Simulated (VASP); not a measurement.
# GW on PbSe (Clausthalite), part 2 of 3

Aim: the quasiparticle gap of PbSe (Clausthalite), and what it costs to get it. The cell is of the rock-salt type, one of the forms listed for this formula, which need not be the common one. Left out of this account: at least 1 further run (GW: it diverged and was aborted). The start is a cell from a database of measured crystal structures.

VASP 6.6.1, plane waves and PAW; the level of theory is named at each step.

So far. Step 2 (Ground state): The cell has a gap of 0.287 eV on mesh and path. Spin-orbit coupling is left out, which can shift or reorder these edges.

### Step 3. Empty bands, functional PBE

Level of this step: PBE; plane waves and PAW (Pb_d_GW, Se_GW) (VASP).

The next step needs empty bands that the ground-state run didn't converge, so the Hamiltonian is diagonalised exactly for NBANDS bands, in a single step. LOPTICS writes the k-derivatives of the orbitals (WAVEDER), which give the long-wavelength limit of the screening.

INCAR reads:

```
SYSTEM = PbSe
PREC = Accurate
ENCUT = 300
ISMEAR = 0
SIGMA = 0.01
LREAL = .FALSE.
GGA = PE
NBANDS = 376
ALGO = Exact
NELM = 1
LWAVE = .TRUE.
LCHARG = .FALSE.
LOPTICS = .TRUE.
NEDOS = 1000
CSHIFT = 0.1
```

POSCAR reads:

```
PbSe
1.0
    0.0000000000      3.0606500000      3.0606500000
    3.0606500000      0.0000000000      3.0606500000
    3.0606500000      3.0606500000      0.0000000000
Pb Se
1 1
Direct
    0.0000000000      0.0000000000      0.0000000000
    0.5000000000      0.5000000000      0.5000000000
```

KPOINTS reads:

```
Automatic mesh
0
Gamma
6 6 6
0 0 0
```

PAW data sets: Pb_d_GW and Se_GW (PBE family, release 64).

Run with:

```console
$ mpirun -np 8 vasp_std
```

Log:

```text
[banner, memory and clock lines left out]
running    8 mpi-ranks, on    1 nodes
 distrk:  each k-point on    8 cores,    1 groups
 distr:  one band on    1 cores,    8 groups

 POSCAR found type information on POSCAR PbSe
 POSCAR found :  2 types and       2 ions
 [... a notice as in an earlier step ...]

 LDA part: xc-table for (Slater+PW92), standard interpolation
 found WAVECAR, reading the header
  number of bands has changed, file:    17 present:   376
  trying to continue reading WAVECAR, but it might fail
 POSCAR, INCAR and KPOINTS ok, starting setup
 FFT: planning ... GRIDC
 FFT: planning ... GRID_SOFT
 FFT: planning ... GRID
 reading WAVECAR
 random initialization beyond band           17
 the WAVECAR file was read successfully
 initial charge from wavefunction
 entering main loop
       N       E                     dE             d eps       ncg     rms          rms(c)
DIA:   1    -0.816835100076E+01   -0.81684E+01    0.00000E+00     0   0.000E+00
   1 F= -.81683510E+01 E0= -.81683510E+01  d E =-.848627E-82
 writing wavefunctions
 optical routines
 imaginary and real dielectric function
 recalculating local potential from charge density
 direction            1
 direction            2
 direction            3
```

It took 4 s on 8 MPI ranks of Intel Xeon 6975P-C (Granite Rapids), shared host; peak memory 1.2 GiB; 27 s of CPU time.

From OUTCAR (step 3):

```text
The static configuration has the point symmetry O_h .

 Found     16 irreducible k-points:

   k-points           NKPTS =     16   k-points in BZ     NKDIM =     16   number of bands    NBANDS=    376

   NELECT =      22.0000    total number of electrons

 E-fermi :   3.3343

 k-point     1 :       0.0000    0.0000    0.0000
  band No.  band energies     occupation
    ...
      7     -10.3969      2.00000
      8      -3.1115      2.00000
      9       1.3203      2.00000
     10       1.3203      2.00000
     11       1.3203      2.00000
     12       7.9084      0.00000
     13       7.9084      0.00000
     14       7.9084      0.00000
     15       9.7248      0.00000
     16       9.7248      0.00000
    ...

 k-point     4 :       0.5000    0.0000    0.0000
  band No.  band energies     occupation
    ...
      7      -9.3307      2.00000
      8      -5.6082      2.00000
      9       1.7326      2.00000
     10       1.7326      2.00000
     11       3.2002      2.00000
     12       3.4876      0.00000
     13       4.8968      0.00000
     14       4.8968      0.00000
     15      11.7547      0.00000
     16      13.3507      0.00000
    ...

  Total        0.6436341      0.6436341      0.6436341     -0.0000000      0.0000000     -0.0000000
  in kB       17.9836827     17.9836827     17.9836827     -0.0000000      0.0000000     -0.0000000
  external PRESSURE =      17.9836827 kB  Pullay stress =       0.0000000 kB

 POSITION                                       TOTAL-FORCE (eV/Angst)
 -----------------------------------------------------------------------------------
      0.00000      0.00000      0.00000        -0.000000     -0.000000      0.000000
      3.06065      3.06065      3.06065         0.000000      0.000000     -0.000000
 -----------------------------------------------------------------------------------
    total drift:                                0.000000     -0.000000     -0.000000

  FREE ENERGIE OF THE ION-ELECTRON SYSTEM (eV)
  ---------------------------------------------------
  free  energy   TOTEN  =        -8.1683510008 eV

  energy  without entropy=       -8.1683510008  energy(sigma->0) =       -8.16835100

 plasma frequency squared (from intraband transitions) (eV^2)
  --------------------------------------------------------------------------------------
       0.000       0.000      -0.000
       0.000       0.000       0.000
      -0.000       0.000       0.000

[... 12 parts as in an earlier step ...]
```

The gap is read on the k-mesh alone, so it is an upper bound where the band edges lie off the mesh, and a coarse mesh can show a gap where there is none.

Numbers from this step:

```yaml
gap_on_the_k_mesh: 0.2874 eV
least_direct_gap_on_the_k_mesh: 0.2874 eV
```

WAVECAR now holds 376 bands for 22 electrons. Its independent-particle dielectric tensor has xx, yy, zz = 40.1, 40.1, 40.1 on this mesh. It isn't tested for convergence in mesh or bands and lacks local fields, and at a small direct gap a coarse mesh makes it too large, which overscreens the GW step.

### Step 4. Orbitals for another starting point

A hybrid converges faster from good orbitals, so a cheap PBE run writes WAVECAR first.

INCAR reads:

```
SYSTEM = PbSe
PREC = Accurate
ENCUT = 300
EDIFF = 1E-05
NELM = 100
ISMEAR = 0
SIGMA = 0.01
LREAL = .FALSE.
ALGO = Normal
GGA = PE
NBANDS = 17
LORBIT = 11
LWAVE = .TRUE.
LCHARG = .FALSE.
KPAR = 8
```

POSCAR is that of step 3.

KPOINTS is that of step 3.

Run with:

```console
$ mpirun -np 8 vasp_std
```

Log:

```text
[banner, memory and clock lines left out]
running    8 mpi-ranks, on    1 nodes
 distrk:  each k-point on    1 cores,    8 groups
 distr:  one band on    1 cores,    1 groups

 POSCAR found type information on POSCAR PbSe
 POSCAR found :  2 types and       2 ions
 [... a notice as in an earlier step ...]

 LDA part: xc-table for (Slater+PW92), standard interpolation
 POSCAR, INCAR and KPOINTS ok, starting setup
 FFT: planning ... GRIDC
 FFT: planning ... GRID_SOFT
 FFT: planning ... GRID
 WAVECAR not read
 entering main loop
       N       E                     dE             d eps       ncg     rms          rms(c)
[... 10 cycles as in an earlier step ...]
DAV:  11    -0.816835086579E+01   -0.49629E-05   -0.73432E-05   749   0.927E-02
   1 F= -.81683509E+01 E0= -.81683509E+01  d E =-.205420E-74
 writing wavefunctions
```

Run time: 2 s. Hardware: 8 MPI ranks; peak memory 1.1 GiB; 9 s of CPU time.

Parts of OUTCAR (step 4):

```text
The static configuration has the point symmetry O_h .

 Found     16 irreducible k-points:

   NELECT =      22.0000    total number of electrons

 E-fermi :   3.3271

 k-point     1 :       0.0000    0.0000    0.0000
  band No.  band energies     occupation
    ...
      7     -10.3977      2.00000
      8      -3.1122      2.00000
      9       1.3197      2.00000
     10       1.3197      2.00000
     11       1.3197      2.00000
     12       7.9083      0.00000
     13       7.9083      0.00000
     14       7.9083      0.00000
     15       9.7249      0.00000
     16       9.7249      0.00000
    ...

 k-point     2 :       0.1667    0.0000    0.0000
  band No.  band energies     occupation
    ...
      7     -10.1908      2.00000
      8      -3.7689      2.00000
      9       1.3933      2.00000
     10       1.3933      2.00000
     11       1.7705      2.00000
     12       6.3286      0.00000
     13       6.8594      0.00000
     14       6.8594      0.00000
     15       9.5250      0.00000
     16      10.3017      0.00000
    ...

  Total        0.6529704      0.6529704      0.6529704      0.0000000      0.0000000      0.0000000
  in kB       18.2445471     18.2445471     18.2445471      0.0000000      0.0000000      0.0000000
  external PRESSURE =      18.2445471 kB  Pullay stress =       0.0000000 kB

 POSITION                                       TOTAL-FORCE (eV/Angst)
 -----------------------------------------------------------------------------------
      0.00000      0.00000      0.00000         0.000000      0.000000      0.000000
      3.06065      3.06065      3.06065         0.000000      0.000000     -0.000000
 -----------------------------------------------------------------------------------
    total drift:                                0.000000     -0.000000     -0.000000

  FREE ENERGIE OF THE ION-ELECTRON SYSTEM (eV)
  ---------------------------------------------------
  free  energy   TOTEN  =        -8.1683508658 eV

  energy  without entropy=       -8.1683508658  energy(sigma->0) =       -8.16835087

 total charge
# of ion       s       p       d       f       tot
--------------------------------------------------
    1        3.495   0.531   9.854   0.015  13.894
    2        1.459   2.299   0.018   0.000   3.775
--------------------------------------------------
tot          4.953   2.829   9.871   0.015  17.669

[... 8 parts as in an earlier step ...]

[... 5 further parts left out ...]
```

Numbers from this step:

```yaml
fermi_energy: 3.327 eV
pressure: 1.824 GPa
gap_on_the_k_mesh: 0.2878 eV
least_direct_gap_on_the_k_mesh: 0.2878 eV
```

The run ends at a pressure of 1.82 GPa.

### Step 5. Another starting point

This step: HSE06; plane waves and PAW (Pb_d_GW, Se_GW) (VASP 6.6.1).

To see how much the result owes to its start, the ground state is made again with HSE06. EDIFF is tight for accurate orbitals, and a narrow smearing avoids fractional occupations.

INCAR reads:

```
SYSTEM = PbSe
PREC = Accurate
ENCUT = 300
EDIFF = 1E-08
NELM = 100
ISMEAR = 0
SIGMA = 0.01
LREAL = .FALSE.
ALGO = Normal
LHFCALC = .TRUE.
AEXX = 0.25
GGA = PE
HFSCREEN = 0.2
LASPH = .TRUE.
NBANDS = 17
PRECFOCK = Fast
LORBIT = 11
LWAVE = .TRUE.
LCHARG = .FALSE.
KPAR = 8
```

POSCAR is that of step 4.

KPOINTS is that of step 4.

The WAVECAR or CHGCAR of an earlier step is read.

Run with:

```console
$ mpirun -np 8 vasp_std
```

Log:

```text
[banner, memory and clock lines left out]
running    8 mpi-ranks, on    1 nodes
 distrk:  each k-point on    1 cores,    8 groups
 distr:  one band on    1 cores,    1 groups

 POSCAR found type information on POSCAR PbSe
 POSCAR found :  2 types and       2 ions
 [... a notice as in an earlier step ...]

 LDA part: xc-table for (Slater+PW92), standard interpolation
 found WAVECAR, reading the header
 POSCAR, INCAR and KPOINTS ok, starting setup
 FFT: planning ... GRIDC
 FFT: planning ... GRID_SOFT
 FFT: planning ... GRID
 reading WAVECAR
 the WAVECAR file was read successfully
 initial charge from wavefunction
 entering main loop
       N       E                     dE             d eps       ncg     rms          rms(c)
DAV:   1    -0.100590789548E+02   -0.10059E+02   -0.27904E+00   701   0.471E+01    0.162E+00
DAV:   2    -0.999677845680E+01    0.62300E-01   -0.12585E-01   581   0.838E+00    0.835E-01
DAV:   3    -0.998050077648E+01    0.16278E-01   -0.37984E-02   690   0.528E+00    0.367E-01
DAV:   4    -0.997821243177E+01    0.22883E-02   -0.57202E-03   717   0.190E+00    0.163E-01
DAV:   5    -0.997783580281E+01    0.37663E-03   -0.92070E-04   734   0.621E-01    0.783E-02
DAV:   6    -0.997774412628E+01    0.91677E-04   -0.11568E-04   742   0.210E-01    0.415E-02
DAV:   7    -0.997770858665E+01    0.35540E-04   -0.13197E-05   804   0.759E-02    0.233E-02
DAV:   8    -0.997769554784E+01    0.13039E-04   -0.38320E-06   828   0.303E-02    0.133E-02
DAV:   9    -0.997769098134E+01    0.45665E-05   -0.11686E-06   799   0.128E-02    0.774E-03
DAV:  10    -0.997768934324E+01    0.16381E-05   -0.35502E-07   755   0.620E-03    0.452E-03
DAV:  11    -0.997768871849E+01    0.62475E-06   -0.13255E-07   689   0.360E-03    0.264E-03
DAV:  12    -0.997768845823E+01    0.26026E-06   -0.50911E-08   703   0.232E-03    0.154E-03
DAV:  13    -0.997768833806E+01    0.12017E-06   -0.17573E-08   546   0.147E-03    0.905E-04
DAV:  14    -0.997768827579E+01    0.62271E-07   -0.68539E-09   342   0.883E-04    0.533E-04
DAV:  15    -0.997768824102E+01    0.34776E-07   -0.42475E-09   296   0.812E-04    0.315E-04
DAV:  16    -0.997768822047E+01    0.20548E-07   -0.20520E-09   293   0.687E-04    0.190E-04
DAV:  17    -0.997768820846E+01    0.12010E-07   -0.17936E-09   293   0.617E-04    0.111E-04
DAV:  18    -0.997768820053E+01    0.79262E-08   -0.10049E-09   293   0.499E-04
   1 F= -.99776882E+01 E0= -.99776882E+01  d E =0.000000E+00
 writing wavefunctions
```

Wall time 2.3 min (8 MPI ranks); peak memory 1.9 GiB.

From OUTCAR (step 5):

```text
   k-points           NKPTS =     16   k-points in BZ     NKDIM =    216   number of bands    NBANDS=     17

   NELECT =      22.0000    total number of electrons

  exchange ACFDT corr.  =         0.00000000  see jH, gK, PRB 81, 115126

 E-fermi :   3.1442

 k-point     1 :       0.0000    0.0000    0.0000
  band No.  band energies     occupation
    ...
      7     -12.1692      2.00000
      8      -3.7790      2.00000
      9       0.6619      2.00000
     10       0.6619      2.00000
     11       0.6619      2.00000
     12       8.3523      0.00000
     13       8.3523      0.00000
     14       8.3523      0.00000
     15       9.9957      0.00000
     16       9.9957      0.00000
    ...

 POSITION                                       TOTAL-FORCE (eV/Angst)
 -----------------------------------------------------------------------------------
      0.00000      0.00000      0.00000         0.000000      0.000000      0.000000
      3.06065      3.06065      3.06065        -0.000000     -0.000000     -0.000000
 -----------------------------------------------------------------------------------
    total drift:                               -0.000002     -0.000003     -0.000003

  FREE ENERGIE OF THE ION-ELECTRON SYSTEM (eV)
  ---------------------------------------------------
  free  energy   TOTEN  =        -9.9776882005 eV

  energy  without entropy=       -9.9776882005  energy(sigma->0) =       -9.97768820

[... 7 parts as in an earlier step ...]

[... 9 further parts left out ...]
```

The PAW data sets were made with PBE, which is usual practice but a small mismatch for other functionals.

Numbers from this step:

```yaml
free_energy_toten: -9.978 eV
fermi_energy: 3.144 eV
gap_on_the_k_mesh: 0.7156 eV
least_direct_gap_on_the_k_mesh: 0.7156 eV
```

### Step 6. Empty bands, functional HSE06

ALGO = Exact makes the empty bands from the converged ground state in one step. LOPTICS writes the k-derivatives of the orbitals (WAVEDER), which give the long-wavelength limit of the screening.

INCAR reads:

```
SYSTEM = PbSe
PREC = Accurate
ENCUT = 300
ISMEAR = 0
SIGMA = 0.01
LREAL = .FALSE.
LHFCALC = .TRUE.
AEXX = 0.25
GGA = PE
HFSCREEN = 0.2
LASPH = .TRUE.
NBANDS = 376
PRECFOCK = Fast
ALGO = Exact
NELM = 1
LWAVE = .TRUE.
LCHARG = .FALSE.
LOPTICS = .TRUE.
NEDOS = 1000
CSHIFT = 0.1
```

POSCAR is that of step 5.

KPOINTS is that of step 5.

The WAVECAR or CHGCAR of an earlier step is read.

Run with:

```console
$ mpirun -np 8 vasp_std
```

Log:

```text
[... set-up lines as in an earlier step ...]
 entering main loop
       N       E                     dE             d eps       ncg     rms          rms(c)
DIA:   1    -0.997768818799E+01   -0.99777E+01    0.00000E+00     0   0.000E+00
   1 F= -.99776882E+01 E0= -.99776882E+01  d E =0.000000E+00
 writing wavefunctions
 optical routines
 imaginary and real dielectric function
 recalculating local potential from charge density
 direction            1
 direction            2
 direction            3
```

Elapsed: 8 min, on 8 MPI ranks; peak memory 2.2 GiB; 57 min of CPU time.

Parts of OUTCAR (step 6):

```text
 POSITION                                       TOTAL-FORCE (eV/Angst)
 -----------------------------------------------------------------------------------
      0.00000      0.00000      0.00000        -0.000000      0.000000     -0.000000
      3.06065      3.06065      3.06065         0.000000     -0.000000      0.000000
 -----------------------------------------------------------------------------------
    total drift:                               -0.000020     -0.000025     -0.000025

  FREE ENERGIE OF THE ION-ELECTRON SYSTEM (eV)
  ---------------------------------------------------
  free  energy   TOTEN  =        -9.9776881880 eV

  energy  without entropy=       -9.9776881880  energy(sigma->0) =       -9.97768819

[... 1 part as in an earlier step ...]

[... 2 further parts left out ...]
[key lines of the parts left out:]
E-fermi :   3.0890
```

(Continued in part 3 of 3.)

[Lines on the potential files, build, host, timing and source positions are cut from VASP's logs without a mark.]

[Logs are printed without paths, hosts, clocks, repeated set-up lines and the standing remarks that a program may print on its own settings, such as how far it seeks lower states.]

[Hosts, paths, dates, database ids (printed as entryN), source tags and the programs' standing remarks are cut or masked in the printed files.]

[Pressures printed for these runs are not shown converged in the cutoff: they can be off by several GPa and have the wrong sign.]

[In band tables of VASP the shares of atoms and orbitals are scaled to a sum of 1 inside the atoms' spheres.]
